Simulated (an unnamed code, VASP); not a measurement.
# VBiO4 (Dreyerite) in two plane-wave programs, part 2 of 2

Aim: how closely do two programs agree when they are given the same cell, functional and k mesh? The cell is taken from a series of runs on this material, whose earlier steps may have relaxed, scaled, displaced or heated it; both programs get it as it stands.

VASP 6.6.1 and the unnamed code.

So far: The structure; the unnamed code: G0W0 gap, r2SCAN.

## 3. VASP: G0W0 gap, r2SCAN

Level of this step: G0W0 on r2SCAN, no spin polarisation; plane waves and PAW (V_sv_GW, Bi_d_GW, O_GW) (VASP).

The same cell, functional and mesh now go to VASP, with its own data sets.

Lines of VASP's logs that name or quote its potential files are left out.

The run reads the wave functions of an earlier VASP run, which isn't shown here.

Contents of INCAR:

```
SYSTEM = VBiO4
PREC = Accurate
ENCUT = 440
ISMEAR = 0
SIGMA = 0.01
LREAL = .FALSE.
METAGGA = R2SCAN
LASPH = .TRUE.
NBANDS = 501
ALGO = EVGW0
NELMGW = 1
ENCUTGW = 108
NOMEGA = 64
PRECFOCK = Fast
NBANDSGW = 62
LWAVE = .FALSE.
LCHARG = .FALSE.
```

Contents of POSCAR:

```
VBiO4
1.0
   -3.6515000000      3.6515000000      3.2920000000
    3.6515000000     -3.6515000000      3.2920000000
    3.6515000000      3.6515000000     -3.2920000000
V Bi O
2 2 8
Direct
    0.5000000000      0.5000000000      0.0000000000
    0.2500000000      0.7500000000      0.5000000000
    0.7500000000      0.2500000000      0.5000000000
    0.0000000000      0.0000000000      0.0000000000
    0.1520625340      0.3328889632      0.8191735708
    0.0828889632      0.7637153925      0.6808264292
    0.5137153925      0.3328889632      0.1808264292
    0.0828889632      0.4020625340      0.3191735708
    0.5979374660      0.9171110368      0.6808264292
    0.6671110368      0.8479374660      0.1808264292
    0.2362846075      0.9171110368      0.3191735708
    0.6671110368      0.4862846075      0.8191735708
```

Contents of KPOINTS:

```
Automatic mesh
0
Gamma
2 2 2
0 0 0
```

PAW data sets: V_sv_GW, Bi_d_GW and O_GW (PBE family, release 64).

Launch:

```sh
$ export OMP_NUM_THREADS=3
$ mpirun -np 1 vasp_std
```

Numbers of over 12 decimals in the logs are rounded to 6 here.

What it wrote:

```text
[banner, memory and clock lines left out]
running    1 mpi-ranks, on    1 nodes
 distrk:  each k-point on    1 cores,    1 groups
 distr:  one band on    1 cores,    1 groups
 Offloading initialized ...    1 GPUs detected
 POSCAR found type information on POSCAR V BiO
 POSCAR found :  3 types and      12 ions
|                                                                             |
|               ----> ADVICE to this user running VASP <----                  |
|                                                                             |
|     You enforced a specific xc type in the INCAR file but a different       |
|     [... a line on the potential file left out ...]
|     I HOPE YOU KNOW WHAT YOU ARE DOING!                                     |
|                                                                             |

|                                                                             |
|           W    W    AA    RRRRR   N    N  II  N    N   GGGG   !!!           |
|           W    W   A  A   R    R  NN   N  II  NN   N  G    G  !!!           |
|           W    W  A    A  R    R  N N  N  II  N N  N  G       !!!           |
|           W WW W  AAAAAA  RRRRR   N  N N  II  N  N N  G  GGG   !            |
|           WW  WW  A    A  R   R   N   NN  II  N   NN  G    G                |
|           W    W  A    A  R    R  N    N  II  N    N   GGGG   !!!           |
|                                                                             |
|     The default for ENCUTGWSOFT is different in this version of VASP.       |
|     please manually set ENCUTGWSOFT =108 in the INCAR file.                 |
|                                                                             |

 LDA part: xc-table for (None), standard interpolation
 found WAVECAR, reading the header
 POSCAR, INCAR and KPOINTS ok, starting setup
 FFT: planning ... GRIDC
 FFT: planning ... GRID_SOFT
 FFT: planning ... GRID
 reading WAVECAR
 the WAVECAR file was read successfully
 initial charge from wavefunction

 The Fermi energy was updated, please check that it is located mid-gap
 values below the HOMO (VB) or above the LUMO (CB) will cause erroneous energies
 E-fermi :   2.6770

 calculate exact exchange contribution
 the WAVEDER file was read successfully
|                                                                             |
|           W    W    AA    RRRRR   N    N  II  N    N   GGGG   !!!           |
|           W    W   A  A   R    R  NN   N  II  NN   N  G    G  !!!           |
|           W    W  A    A  R    R  N N  N  II  N N  N  G       !!!           |
|           W WW W  AAAAAA  RRRRR   N  N N  II  N  N N  G  GGG   !            |
|           WW  WW  A    A  R   R   N   NN  II  N   NN  G    G                |
|           W    W  A    A  R    R  N    N  II  N    N   GGGG   !!!           |
|                                                                             |
|     Automatic setting of frequency mesh for GW failed. Frequency mesh       |
|     properly not suitable for determining QP energies. Consider             |
|     increasing number of kpoints.                                           |
|                                                                             |

energies w=
    0.000    0.000    1.639    0.000    3.275    0.000    4.904    0.000
    6.524    0.000    8.130    0.000    9.722    0.000   11.297    0.000
   12.853    0.000   14.390    0.000   15.907    0.000   17.404    0.000
   18.881    0.000   20.339    0.000   21.778    0.000   23.201    0.000
   24.608    0.000   26.002    0.000   27.384    0.000   28.757    0.000
   30.123    0.000   31.483    0.000   32.842    0.000   34.202    0.000
   35.564    0.000   36.934    0.000   38.313    0.000   39.705    0.000
   41.115    0.000   42.544    0.000   43.999    0.000   45.482    0.000
   47.000    0.000   48.557    0.000   50.159    0.000   51.813    0.000
   53.526    0.000   55.304    0.000   57.159    0.000   59.099    0.000
   61.136    0.000   63.283    0.000   65.554    0.000   67.968    0.000
   70.544    0.000   73.307    0.000   76.283    0.000   79.506    0.000
   83.015    0.000   86.858    0.000   91.094    0.000   95.794    0.000
  101.048    0.000  106.967    0.000  113.697    0.000  121.423    0.000
  130.393    0.000  140.939    0.000  153.520    0.000  168.792    0.000
  187.714    0.000  211.761    0.000  243.313    0.000  286.484    0.000
 responsefunction array rank=     464
 LDA part: xc-table for (None), standard interpolation

 allocating  64 responsefunctions rank=   464
 shmem allocating  64 responsefunctions rank=   464
 response function shared by NCSHMEM nodes    1
 Doing            64  frequencies on each core in blocks of            64
NQ=   1    0.0000    0.0000    0.0000,
|.........|.........|.........|.........|.........|.........|.........|.........
 performed        634000 updates of chi_q(r,r)
 total number of BLAS operations       1023.66 Gflops
NQ=   2    0.5000    0.0000    0.0000,
|.........|.........|.........|.........|.........|.........|.........|.........
 performed       1517000 updates of chi_q(r,r)
 total number of BLAS operations       2416.54 Gflops
NQ=   3    0.5000    0.5000    0.0000,
|.........|.........|.........|.........|.........|.........|.........|.........
 performed       2275000 updates of chi_q(r,r)
 total number of BLAS operations       3723.73 Gflops
NQ=   4    0.5000    0.5000    0.5000,
|.........|.........|.........|.........|.........|.........|.........|.........
 performed       2909000 updates of chi_q(r,r)
 total number of BLAS operations       4788.84 Gflops
 resolving degeneracies of screened two electron integrals

 calculate QP shifts <psi_nk| G(iteration)W_0 |psi_nk>: iteration 1
 entering main loop
```

From OUTCAR (step 3):

```text
ion  position               nearest neighbor table
   1  0.500  0.500  0.000-   5 1.72  10 1.72   7 1.72  12 1.72
   2  0.250  0.750  0.500-   8 1.72   9 1.72   6 1.72  11 1.72
   3  0.750  0.250  0.500-   7 2.39  12 2.39  10 2.39   5 2.39   8 2.56   9 2.56   6 2.56  11 2.56

  LATTYP: Found a body centered tetragonal cell.
 ALAT       =     7.3030000000
 C/A-ratio  =     0.9015473093

 Subroutine GETGRP returns: Found 16 space group operations
 (whereof  8 operations were pure point group operations)

The static configuration has the point symmetry D_2d.
 The point group associated with its full space group is D_4h.

 Found      4 irreducible k-points:

   k-points           NKPTS =      4   k-points in BZ     NKDIM =      8   number of bands    NBANDS=    501

   dimension x,y,z NGX =    42 NGY =   42 NGZ =   42
   dimension x,y,z NGXF=    84 NGYF=   84 NGZF=   84

   ENCUT  =  440.0 eV  32.34 Ry    5.69 a.u.  10.47 10.47 10.47*2*pi/ulx,y,z

   NELECT =     108.0000    total number of electrons

  energy-cutoff  :      440.00
  volume of cell :      175.57
      direct lattice vectors                 reciprocal lattice vectors
    -3.651500000  3.651500000  3.292000000     0.000000000  0.136930029  0.151883354
     3.651500000 -3.651500000  3.292000000     0.136930029  0.000000000  0.151883354
     3.651500000  3.651500000 -3.292000000     0.136930029  0.136930029  0.000000000

 k-points in reciprocal lattice and weights: Automatic mesh
   0.00000000  0.00000000  0.00000000       0.125
   0.50000000  0.00000000  0.00000000       0.500
   0.50000000  0.50000000  0.00000000       0.250
   0.50000000  0.50000000  0.50000000       0.125

 E-fermi :   2.6770

 QP shifts <psi_nk| G(iteration)W_0 |psi_nk>: iteration 1
 for sc-GW calculations column KS-energies equals QP-energies in previous step
 and V_xc(KS)=  KS-energies - (<T + V_ion + V_H > + <T+V_H+V_ion>^1  + <V_x>^1)
 k-point   1 :       0.0000    0.0000    0.0000
  band No.  KS-energies  QP-energies   sigma(KS)   V_xc(KS)     V^pw_x(r,r')   Z            occupation Imag(sigma)
    ...
     51       0.4323       0.0451     -19.9093     -19.4003     -24.3028       0.7608       2.0000       0.7831
     52       0.5988       0.3108     -20.2344     -19.8571     -24.4357       0.7633       2.0000       0.7344
     53       0.5988       0.3108     -20.2344     -19.8571     -24.4357       0.7633       2.0000       0.7344
     54       0.8294       0.4995     -20.2793     -19.8455     -24.6158       0.7603       2.0000       0.7491
     55       4.6261       6.4378     -18.4867     -20.8869     -13.2268       0.7548       0.0000      -0.7706
     56       5.1641       7.0973     -19.4485     -22.0421     -14.5073       0.7454       0.0000      -0.7909
     57       5.1949       7.0968     -19.3656     -21.9025     -14.2810       0.7497       0.0000      -0.8062
     58       5.2012       6.7648     -16.7136     -18.7273     -12.0712       0.7765       0.0000      -0.6595
    ...

 k-point   2 :       0.5000    0.0000    0.0000
  band No.  KS-energies  QP-energies   sigma(KS)   V_xc(KS)     V^pw_x(r,r')   Z            occupation Imag(sigma)
    ...
     51       0.2837      -0.1454     -19.5648     -19.0016     -23.8950       0.7620       2.0000       0.7869
     52       0.5238       0.2902     -20.0296     -19.7269     -23.4320       0.7719       2.0000       0.6386
     53       0.6799       0.3268     -20.1213     -19.6573     -24.4681       0.7610       2.0000       0.7599
     54       1.1008       0.8929     -19.7622     -19.4956     -22.8680       0.7797       2.0000       0.5726
     55       4.2532       5.9057     -17.7183     -19.8791     -12.5176       0.7648       0.0000      -0.7149
     56       4.7749       6.4774     -17.9150     -20.1471     -12.8087       0.7627       0.0000      -0.7469
     57       4.8476       6.6724     -18.6452     -21.0675     -13.5818       0.7533       0.0000      -0.7605
     58       5.0180       6.8904     -18.9941     -21.4887     -14.0854       0.7506       0.0000      -0.7622
    ...

 k-point   3 :       0.5000    0.5000    0.0000
  band No.  KS-energies  QP-energies   sigma(KS)   V_xc(KS)     V^pw_x(r,r')   Z            occupation Imag(sigma)
    ...
     51       0.5105       0.1402     -19.9519     -19.4656     -24.2882       0.7615       2.0000       0.7687
     52       0.5105       0.1402     -19.9519     -19.4656     -24.2882       0.7615       2.0000       0.7687
     53       0.7366       0.5126     -19.9238     -19.6343     -23.2800       0.7739       2.0000       0.6217
     54       0.7366       0.5126     -19.9238     -19.6343     -23.2800       0.7739       2.0000       0.6217
     55       4.8018       6.5769     -18.4468     -20.7872     -13.5698       0.7584       0.0000      -0.7288
     56       4.8018       6.5769     -18.4468     -20.7872     -13.5698       0.7584       0.0000      -0.7288
     57       5.1073       7.0053     -19.2471     -21.7781     -14.1350       0.7499       0.0000      -0.7986
     58       5.1073       7.0053     -19.2471     -21.7781     -14.1350       0.7499       0.0000      -0.7986
    ...

 k-point   4 :       0.5000    0.5000    0.5000
  band No.  KS-energies  QP-energies   sigma(KS)   V_xc(KS)     V^pw_x(r,r')   Z            occupation Imag(sigma)
    ...
     51       0.3461       0.0222     -19.9545     -19.5305     -24.1641       0.7641       2.0000       0.7495
     52       0.3461       0.0222     -19.9545     -19.5305     -24.1641       0.7641       2.0000       0.7495
     53       0.5717       0.3911     -19.8340     -19.6033     -22.4182       0.7832       2.0000       0.5278
     54       0.5717       0.3911     -19.8340     -19.6033     -22.4182       0.7832       2.0000       0.5278
     55       4.9650       6.6772     -18.1698     -20.4134     -13.4046       0.7632       0.0000      -0.7153
     56       4.9650       6.6772     -18.1698     -20.4134     -13.4046       0.7632       0.0000      -0.7153
     57       5.0754       6.5221     -16.0405     -17.8655     -11.7433       0.7927       0.0000      -0.5716
     58       5.0754       6.5221     -16.0405     -17.8655     -11.7433       0.7927       0.0000      -0.5716
    ...
```

This run has no spin polarisation, so a moment on V, if there is one, isn't seen. The PAW data sets were made with PBE, which is usual practice but a small mismatch for other functionals.

## 4. Differences

Known differences besides the potentials themselves: VASP keeps PBE cores, the unnamed code makes them for the functional; fixed occupations in the unnamed code, narrow Gaussian smearing in VASP; the data sets hold 104 valence electrons in the unnamed code (on its PAW soft_1 files) and 108 in VASP; the cutoff is 500 eV in the unnamed code and 440 eV in VASP; the unnamed code integrates over frequency by contour deformation, VASP on a grid of NOMEGA points; the unnamed code's G0W0 levels solve the quasiparticle equation, VASP's are linearised. Total energies have different zeros and are not compared.

The two programs side by side:

| quantity | unnamed code | VASP | difference |
| --- | --- | --- | --- |
| G0W0 gap on the mesh (eV) | 4.41 | 5.01 | -0.61 |
| Kohn-Sham gap under it (eV) | 3.17 | 3.15 | +0.02 |

VASP's log warns that its frequency grid doesn't suit quasiparticle energies on this mesh.

## 5. Results

* difference in G0W0 gap on the mesh (G0W0 gap, r2SCAN): -0.61 eV

**Reading.** The difference in G0W0 gap on the mesh is -0.61 eV (G0W0 gap, r2SCAN). The data sets hold unlike numbers of valence electrons (104 in the unnamed code and 108 in VASP), so part of the differences comes from the potentials. Part of the difference in the G0W0 gap can come from VASP's linearised levels. Such differences can come from data sets, numerical settings and the points named under the comparisons, not from the functional's error against experiment.

## Going back to the frequency grid

One thing was left open. The log of VASP's run of step 3 says:

```text
 -----------------------------------------------------------------------------
|                                                                             |
|           W    W    AA    RRRRR   N    N  II  N    N   GGGG   !!!           |
|           W    W   A  A   R    R  NN   N  II  NN   N  G    G  !!!           |
|           W    W  A    A  R    R  N N  N  II  N N  N  G       !!!           |
|           W WW W  AAAAAA  RRRRR   N  N N  II  N  N N  G  GGG   !            |
|           WW  WW  A    A  R   R   N   NN  II  N   NN  G    G                |
|           W    W  A    A  R    R  N    N  II  N    N   GGGG   !!!           |
|                                                                             |
|     Automatic setting of frequency mesh for GW failed. Frequency mesh       |
|     properly not suitable for determining QP energies. Consider             |
|     increasing number of kpoints.                                           |
|                                                                             |
 -----------------------------------------------------------------------------
```

The input set NOMEGA = 64 and nothing else about the grid, which reaches 286 eV with a spacing of 1.58 eV near 10 eV. Its first step, 1.64 eV, is too large beside a starting gap of 3.15 eV. The warning suggests more k points, but the grid itself can be refined on the same mesh. A coarse grid also brings a wide broadening, because the default CSHIFT goes as OMEGAMAX/NOMEGA, and that shifts the quasiparticle levels.

The cure is more frequencies, with the end of the grid's dense part (OMEGAMAX) set by hand. CSHIFT is fixed as well, or the broadening would change with every grid. After a fresh ground state and empty bands, the GW step runs with these changes:

```diff
-NBANDS = 501
+NBANDS = 504
-NOMEGA = 64
+NOMEGA = 384
+MAXMEM = 1400
+OMEGAMAX = 30
+CSHIFT = 0.2
```

MAXMEM only caps each rank's memory. NBANDS is rounded up to a multiple of the ranks. Started by `mpirun -np 28 vasp_std`, it gives these band edges in OUTCAR:

```text
 k-point   2 :       0.5000    0.0000    0.0000
  band No.  KS-energies  QP-energies   sigma(KS)   V_xc(KS)     V^pw_x(r,r')   Z            occupation Imag(sigma)
    ...
     54       1.1008       1.1366     -19.4474     -19.4954     -22.8679       0.7464       2.0000       0.0421
     55       4.2530       5.5262     -18.1350     -19.8806     -12.5179       0.7293       0.0000      -0.0631
```

One finer run alone wouldn't show convergence, so it is part of a series:

| run | NOMEGA | OMEGAMAX (eV) | CSHIFT (eV) | spacing near 10 eV (eV) | grid warning | gap (eV) |
| --- | --- | --- | --- | --- | --- | --- |
| first run | 64 | default | default | 1.58 | yes | 5.013 |
| the same again | 64 | default | default | 1.57 | yes | 5.013 |
| test | 192 | 30 | 0.4 | 0.30 | no | 4.405 |
| test | 192 | 30 | 0.2 | 0.30 | no | 4.400 |
| rerun | 384 | 30 | 0.2 | 0.15 | no | 4.390 |

Doubling the grid from 192 to 384 points moves the gap by 10 meV, and the warning is gone. Halving the broadening from 0.4 to 0.2 eV moves it by 5 meV. That leaves about 0.02 eV of doubt from the frequency integration. The first run was on 1 × NVIDIA H100 80GB HBM3 (shared with other runs) with 1 MPI rank × 3 threads of AMD EPYC 7R13 (Zen 3), shared host. The new runs used another build of VASP 6.6.1, on 28 MPI ranks of AMD EPYC (Zen 4) in a virtual machine, shared host.

The quasiparticle gap on this mesh is 4.39 eV, not 5.01 eV: the first grid put it 0.62 eV (14 %) too high. The GW correction to the starting gap is +1.24 eV in place of +1.86 eV. Anything else that rests on VASP's first quasiparticle levels still carries the first grid's error. The reruns keep the bands, response cutoff and k mesh of the first, so they say nothing about convergence in those.

Beside the unnamed code, whose run is unchanged:

| quantity (eV) | unnamed code | VASP, first | VASP, rerun | difference, first | difference, rerun |
| --- | --- | --- | --- | --- | --- |
| G0W0 gap | 4.41 | 5.01 | 4.39 | -0.61 | +0.02 |

The two programs' G0W0 gaps were 0.61 eV apart, and now are 0.02 eV apart. Most of the first difference came from VASP's frequency grid.

[Lines on the potential files, build, host, timing and source positions are cut from VASP's logs without a mark.]

[Logs are printed without paths, hosts, clocks, repeated set-up lines and the standing remarks that a program may print on its own settings, such as how far it seeks lower states.]

[Hosts, paths, dates, database ids (printed as entryN), source tags and the programs' standing remarks are cut or masked in the printed files.]
